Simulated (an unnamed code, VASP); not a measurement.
# Cross-check of Ta (Ta(110) film of 2 layers) between VASP and the unnamed code

Aim: how closely do two programs agree when they are given the same cell, functional and k mesh? The cell is taken from a series of runs on this material, whose earlier steps may have relaxed, scaled, displaced or heated it; both programs get it as it stands. Other levels of theory on this material are compared in a session of their own.

Method: plane waves, with VASP 6.6.1 beside it; zone-centre phonons at PBE, in the unnamed code.

**1. The structure**

The cell holds 2 atoms: 2 Ta. Its edges and angles: a = 2.726 Å, b = 2.726 Å, c = 28.481 Å, α = 90.0°, β = 90.0°, γ = 73.0°. It derives from Ta. Vacuum lies along c.

**2. The unnamed code: zone-centre phonons, PBE**

The unnamed code runs on its PAW soft_1 files.

Second derivatives magnify differences that forces hide, and they need a tight electronic threshold.

input.yaml reads:

```yaml
crystal:
  lattice:
    - [1.621429456, 2.191277157, 0.0]
    - [-1.621429456, 2.191277157, 0.0]
    - [0.0, 0.0, 28.4810454576]
  atoms:
    - { symbol: Ta, position: [0.0, 0.0, 0.1932583758] }
    - { symbol: Ta, position: [0.5, 0.5, 0.2751415648] }
  periodic: [true, true, false]
kpoints:
  mp_grid: { grid: [6, 6, 1] }
hamiltonian:
  xc: pbe
  pseudopotentials: { kind: paw, paw: { folder: soft_1 } }
scf:
  occupations: { method: methfessel_paxton, width: 0.2 }
output:
  eigenvalues: true
phonons:
  method: dfpt
  qmesh: [2, 2, 1]
  temperatures: { t_max: 1000, t_step: 50 }
  qpath:
    path: [[0.0, 0.0, 0.0], [0.5, 0.5, 0.0], [0.61311953, 0.38688047, 0.0]]
    npoints: 10
```

Run with:

```bash
$ dft run input.yaml --threads 8 --pin off --max-ram 20480MiB --backend cpu --events-out ev --progress --plain --runs-dir out
```

Numbers of over 12 decimals in the logs are rounded to 6 here.

Output:

```text
Warning: crystal.symmetry: narrowed to the stabiliser of the run's FFT grids — unitary ops 8 → 4. A phonons.method: dfpt run fills in the rows of the dynamical matrix that it does not solve by its symmetry operations, which is exact only for operations that map its FFT grids onto themselves: filled in by any other, the frequencies could depend on the order in which like atoms are typed, or, by more than the grids' own error, on where the crystal sits among the grids' points. Excluded: 4 operations. The run can therefore solve more perturbations, solve them on more k-points, or both, and cost more. [rest of the remark cut]
Engine: dft, aarch64-unknown-linux-gnu
Pseudopotentials: kind: paw
Pseudopotential: Ta, paw, valence charge 13, recommended cutoff 420 eV (normal), soft_1/Ta.paw
Functional definition: PBE
  parameter kappa = 0.804
  parameter beta = 0.066725
  exchange = pbe_x(kappa = kappa, mu = beta*pi^2/3)
  correlation = pbe_c(beta = beta)
Crystal: 2 atoms, lattice volume = 202.386 Å³
Basis set: ecut = 420 eV, 4001 PW (Γ), exchange–correlation on 40×40×384 points (8 copies of the dense FFT grid, shifted against one another)
Bands: 17, of which v1, the nominal top of the filled ones, is band 13 counted from 1 (12 counted from 0)
Symmetry: 8 space group operations
k-points: 13 of 36 (irreducible under 4 space group operations)
Non-local potential: Ta, projectors of the file, l = 0: 3, l = 1: 2, l = 2: 2, l = 3: 1
PAW form: soft (Blöchl's): semilocal exchange-correlation on the pseudo side does not see the compensation charge
PAW one-centre angular grid: Ta, 590 points (default); XC on 64 Gauss nodes
Initial density: superposition of atomic densities (neutral atoms: chi_scale 0, normalization atom)
Initial wavefunctions: pseudopotential atomic-orbital guess
Functional: x = pbe(κ = 0.804, μ = 0.219515), c = pbe(β = 0.066725)
SCF iter   1: F=—  HF=-19865.751687 eV  |F-HF|=—  |Δ(HF+E_count)|=         —  Δρ=2.75e-2  dr2=7.65e0  ethr=3.10e-3  ⟨swp⟩=11.3  Hψ=1874  notcnv=0
preconditioner: auto → LDOS  [metal: Δε(μ)=0.151 eV  Ē_g=4.815 eV  σ=0.200 eV  W_gap=0.48  n_scr=16 (ndim 8)  ℏωp=8.3 eV  f_vac=0.735  D(μ)=2.11/eV (n_scr^D=12)  β→1.0]
SCF iter   2: F=—  HF=-19865.142968 eV  |F-HF|=—  |Δ(HF+E_count)|=   6.09e-1  S|Δr|=    0.00e0  Δρ=2.47e-2  dr2=6.46e0  ethr=3.10e-3  ⟨swp⟩=5.7  Hψ=868  notcnv=0
SCF iter   3: F=—  HF=-19864.237778 eV  |F-HF|=—  |Δ(HF+E_count)|=   9.05e-1  S|Δr|=    0.00e0  Δρ=5.06e-3  dr2=2.83e-1  ethr=3.10e-3  ⟨swp⟩=4.1  Hψ=669  notcnv=0
SCF iter   4: F=—  HF=-19864.204907 eV  |F-HF|=—  |Δ(HF+E_count)|=   3.29e-2  S|Δr|=    0.00e0  Δρ=1.55e-3  dr2=1.13e-2  ethr=1.09e-3  ⟨swp⟩=2.3  Hψ=401  notcnv=0
SCF iter   5: F=—  HF=-19864.205775 eV  |F-HF|=—  |Δ(HF+E_count)|=   8.68e-4  S|Δr|=    0.00e0  Δρ=3.97e-4  dr2=5.97e-4  ethr=4.36e-5  ⟨swp⟩=3.5  Hψ=470  notcnv=0
SCF iter   6: F=—  HF=-19864.205826 eV  |F-HF|=—  |Δ(HF+E_count)|=   5.11e-5  S|Δr|=    0.00e0  Δρ=8.00e-5  dr2=1.10e-5  ethr=2.30e-6  ⟨swp⟩=3.8  Hψ=485  notcnv=0
SCF iter   7: F=—  HF=-19864.205848 eV  |F-HF|=—  |Δ(HF+E_count)|=   2.26e-5  S|Δr|=    0.00e0  Δρ=1.77e-5  dr2=1.08e-6  ethr=4.22e-8  ⟨swp⟩=3.8  Hψ=530  notcnv=0
SCF iter   8: F=—  HF=-19864.205945 eV  |F-HF|=—  |Δ(HF+E_count)|=   9.69e-5  S|Δr|=    0.00e0  Δρ=3.25e-6  dr2=4.15e-8  ethr=4.17e-9  ⟨swp⟩=3.0  Hψ=373  notcnv=0
SCF iter   9: F=—  HF=-19864.205945 eV  |F-HF|=—  |Δ(HF+E_count)|=   9.48e-8  S|Δr|=    0.00e0  Δρ=4.36e-7  dr2=5.57e-10  ethr=1.60e-10  ⟨swp⟩=3.6  Hψ=488  notcnv=0
SCF iter  10: F=—  HF=-19864.205945 eV  |F-HF|=—  |Δ(HF+E_count)|=   2.29e-9  S|Δr|=    0.00e0  Δρ=9.57e-8  dr2=1.71e-11  ethr=2.14e-12  ⟨swp⟩=4.1  Hψ=562  notcnv=0
SCF iter  11: F=-19864.205945 eV  HF=-19864.205945 eV  |F-HF|=9.46e-11  |Δ(HF+E_count)|=  6.04e-10  S|Δr|=    0.00e0  Δρ=2.40e-8  dr2=5.65e-13  ethr=1.00e-12  ⟨swp⟩=16.5  Hψ=1892  notcnv=0
SCF 1 converged in 11 iterations: F = -19864.205945 eV  dr2 = 5.65e-13
  greatest PAW one-centre occupation: 0.999 electrons in one spin orbital (limit 2), on the Ta atom at site 1 (counted from 0), in its partial waves of l = 0
NSCF: frozen V_eff on 13 k-points
WARN: eigensolver did not converge in 5 slots of this pass, the one above among them; of largest residual over every band (k=0): 1 band(s) unlocked (lowest unlocked band 16, counted from 0; max residual 2.58e-4 eV among the unlocked bands, 2.58e-4 eV over every band); of lowest unlocked band (k=0): band 16
NSCF: frozen V_eff on 13 k-points
DFPT response loops at q = (0, 0, 0) (fractional): preconditioner auto → none (partly filled bands, converged f_vac=0.743); β = 0.50; Broyden in place of MSR1
NSCF: frozen V_eff on 40 k-points
DFPT response loops at q = (0, -0.5, 0) (fractional): mixed as the last ones told, above
NSCF: frozen V_eff on 26 k-points
DFPT response loops at q = (-0.5, -0.5, 0) (fractional): mixed as the last ones told, above
SCF converged after 11 iterations
Stability not checked: this state was not tested for a lower state beside it, because cold or Methfessel-Paxton smearing, or corrected tetrahedra, fill the levels in a way that the test cannot read (fill_not_monotonic; see scf.lower_state_search)
Free energy (F): -19864.205945 eV
Harris-Foulkes:  -19864.205945 eV  (|F-HF|=9.46e-11)
Internal energy: -19864.207294 eV  (E = F + TS)
E sigma→0 (E₀):  -19864.206282 eV
Entropy (-TS):   0.001349 eV (0.674 meV/atom)
Fermi energy:    -4.818957 eV
Step filling:    the computed levels leave a gap of 0.0445 eV = 0.2 smearing widths at the electron count; against every level under it full and every level over it empty, smearing changes F+E_penalty+E_count by -0.293 meV and its σ→0 estimate by -0.630 meV
--- Per-component energies (eV) ---
  E_band       = -819.428250
  E_kinetic    = 787.810904
  E_local      = -49930.760914  (includes V_loc(G=0)·N_el)
  E_nonlocal   = -21.695833
  E_hartree    = 24508.158706
  E_xc         = -641.096035
  E_vxc        = -465.374724  (∫ρ·V_xc dr)
  E_paw        = -16609.076339  (= ΣΔE_a)
  E_vpaw       = -205.725237  (= ΣTr[D̂ρ^β])
  E_aug_tail   = 0.000186  (compensation charges beyond the density's cutoff)
  E_ewald      = 22042.452031
  E_smearing   = 0.001349  (= −TS)
  E_closure    = 0.000000  (closes the sum)
  Σ components = -19864.205945   (vs F -19864.205945, Δ=0.00e0)
--- Band table (eV; the first three rows and the last of 13) ---
  k-point 0: bands = [... 9 lower, -9.8954, -6.5862, -5.5045, -5.4908, -5.0489, -4.0775, -2.4077, -0.6533]
  k-point 1: bands = [... 9 lower, -8.9460, -6.2361, -5.6714, -5.4091, -4.8753, -4.2641, -2.4115, -1.1791]
  k-point 2: bands = [... 9 lower, -8.1254, -6.3644, -6.0650, -5.2323, -4.6513, -2.1184, -2.0036, -1.0572]
  k-point 12: bands = [... 9 lower, -8.6110, -7.9259, -5.2857, -4.2545, -2.3807, -1.3679, -1.3293, -0.8180]
--- Phonons (Γ-DFPT): 6 representative perturbations + reference (Σ response iterations 22) ---
  ASR residual: 1.411e-5 → 0.000e0 eV/Å²; symmetrization residual: 2.902e-5 eV/Å²
  The last average, over the group as it would stand without the narrowing to the FFT grids, took up to 4.441e-16 eV/Å² of the zone centre's force constants
  ASR residual per site (eV/Å²): 1.36e-5 1.41e-5
  Γ frequencies (cm⁻¹): 0.00 0.00 0.00 37.25 79.72 83.56
--- Phonons (arbitrary-q DFPT): 3 irreducible q on the 2×2×1 mesh ---
  q = [0.0000, 0.0000, 0.0000] (star 1, of the zone-centre solve; hermiticity 2.50e-5, symmetrization 5.21e-14, taken by the last average 0.00e0): 0.00 0.00 0.00 37.25 79.72 83.56
  q = [0.0000, -0.5000, 0.0000] (star 2, 6 solved perturbations on 20 of 36 k-point pairs; hermiticity 1.47e-6, symmetrization 1.21e-8, taken by the last average 4.73e-7): 59.44 59.44 112.47 112.47 178.50 178.50
  q = [-0.5000, -0.5000, 0.0000] (star 1, 6 solved perturbations on 13 of 36 k-point pairs; hermiticity 1.04e-6, symmetrization 1.79e-8, taken by the last average 2.62e-8): 125.10 148.70 159.09 175.63 181.24 198.12
  sum rule: each row above includes the acoustic sum rule's correction from the zone centre's row sums; it moved no ω² by more than (0.15 cm⁻¹)²
  mesh force constants: q→R imaginary residual 5.44e-18; ASR residual 1.411e-5 → 0.000e0 eV/Å²; symmetrization residual 2.171e-56 eV/Å²
  interpolated dispersion: 21 rows × 6 modes
  density of states and harmonic sums: on the 24×24×1 q-mesh, interpolated from the force constants of a 2×2×1 supercell (no non-analytic term)
  largest difference from the sums on the solved wave vectors: F 1.44e-1 eV, S 2.04e-4 and C_V 6.00e-5 eV/K
  zero-point energy: 0.043009 eV/cell   skipped modes (ω ≤ 0): 12, of them read as no rigid motion or as one in doubt: 9 (4.861e-2 modes/cell left out, lowest -14.23 cm⁻¹)   left out of the sums: 8.97e-3 of the cell's modes: C_V's classical limit lies that fraction below 3 k_B per atom; for a crystal, a wire or a layer, F and S can be off by more, and a phonons.interpolated_qmesh denser along its periods is the remedy for the sampling
```

It took 16 s on 8 threads of Arm Neoverse V2, shared host; peak memory 0.85 GiB.

(Part 1 of 2 ends here.)

[Lines on the potential files, build, host, timing and source positions are cut from VASP's logs without a mark.]

[Logs are printed without paths, hosts, clocks, repeated set-up lines and the standing remarks that a program may print on its own settings, such as how far it seeks lower states.]

[Hosts, paths, dates, database ids (printed as entryN), source tags and the programs' standing remarks are cut or masked in the printed files.]
